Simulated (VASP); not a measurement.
Input of a VASP 6.6.1 run:

INCAR

```
  PREC = Accurate
  ENCUT = 600
  EDIFF = 1E-6
  ISMEAR = 0
  SIGMA = 0.1
  LREAL = F
  LASPH = T
  NELM = 100
  ALGO = Normal
  ISIF = 3
  LWAVE = F
  LCHARG = F
  GGA = PE
  IBRION = 2
  NSW = 90
  EDIFFG = -0.04
```

The input KPOINTS:

```
regular mesh
0
Gamma
  4 4 4
```

POSCAR

```
Sr3O2
1.0
    4.2305399700      0.0000000000      0.0000000000
    0.0000000000      4.2305399700      0.0000000000
    0.0000000000      0.0000000000      4.2305399700
Sr O
3 2
Direct
    0.0000000000      0.5000000000      0.5000000000
    0.5000000000      0.0000000000      0.5000000000
    0.5000000000      0.5000000000      0.0000000000
    0.5000000000      0.5000000000      0.5000000000
    0.0000000000      0.0000000000      0.0000000000
```

Potentials or basis: VASP PAW PBE potentials, release 64 (Sr_sv, O).

Run with:

```sh
$ cat potpaw_PBE.64/Sr_sv/POTCAR potpaw_PBE.64/O/POTCAR > POTCAR
$ mpirun -np 1 vasp_std > vasp.out
```

Estimate the relaxed cell.

a = 5.003 Å, b = 5.003 Å, c = 5.003 Å, α = 90.00°, β = 90.00°, γ = 90.00°.

Estimate the space group after relaxing (to 0.05 Å).

Pm-3m (No. 221).

Estimate the relaxed volume.

25.04 Å³/atom.

Final structure:
```
Sr O
1.0
     5.00291    0.00000    0.00000
     0.00000    5.00291    0.00000
     0.00000    0.00000    5.00291
Sr O
3 2
Direct
  0.00000 0.50000 0.50000
  0.50000 0.00000 0.50000
  0.50000 0.50000 0.00000
  0.50000 0.50000 0.50000
  0.00000 0.00000 0.00000
```

Caveat: the k points lie up to 0.31 Å⁻¹ apart in the final cell; the volume moved by over 15 % at a fixed basis, so the end points are rough.

The PBE cell relaxation behind this (5 atoms in its input) took 3.6 min (wall time) on one MPI rank of AMD EPYC 7R13. The host was shared with other jobs, which can slow a run.

Follow-up:

The output of the VASP run above holds a warning:

```
Your highest band is occupied at some k-points! Unless you are
performing a calculation for an insulator or semiconductor, without
unoccupied bands, you have included TOO FEW BANDS!! Please increase
the parameter NBANDS in file INCAR to ensure that the highest band
is unoccupied at all k-points. It is always recommended to include
a few unoccupied bands to accelerate the convergence of
molecular-dynamics runs (even for insulators or semiconductors),
since the presence of unoccupied bands improves wavefunction
prediction and helps to suppress 'band-crossings'.
```

With 25 bands the highest one wasn't always empty. A run without an empty band can't tell whether further states should be occupied, and if they should, its results are off.

The run was repeated with this line in the INCAR, all else as before:

```
NBANDS = 35
```

The warning no longer appears.

|  | first run | second run |
| --- | --- | --- |
| relaxed volume per atom (Å³) | 25.04 | 24.99 |
| relaxed length of the first cell vector (Å) | 5.003 | 5.000 |

Here the values hardly move, which could only be known by checking.

Both runs used VASP 6.6.1, the later one in a build with local bug fixes. The second took 84 s on one core of an Intel Xeon 6975P-C, on a shared host.
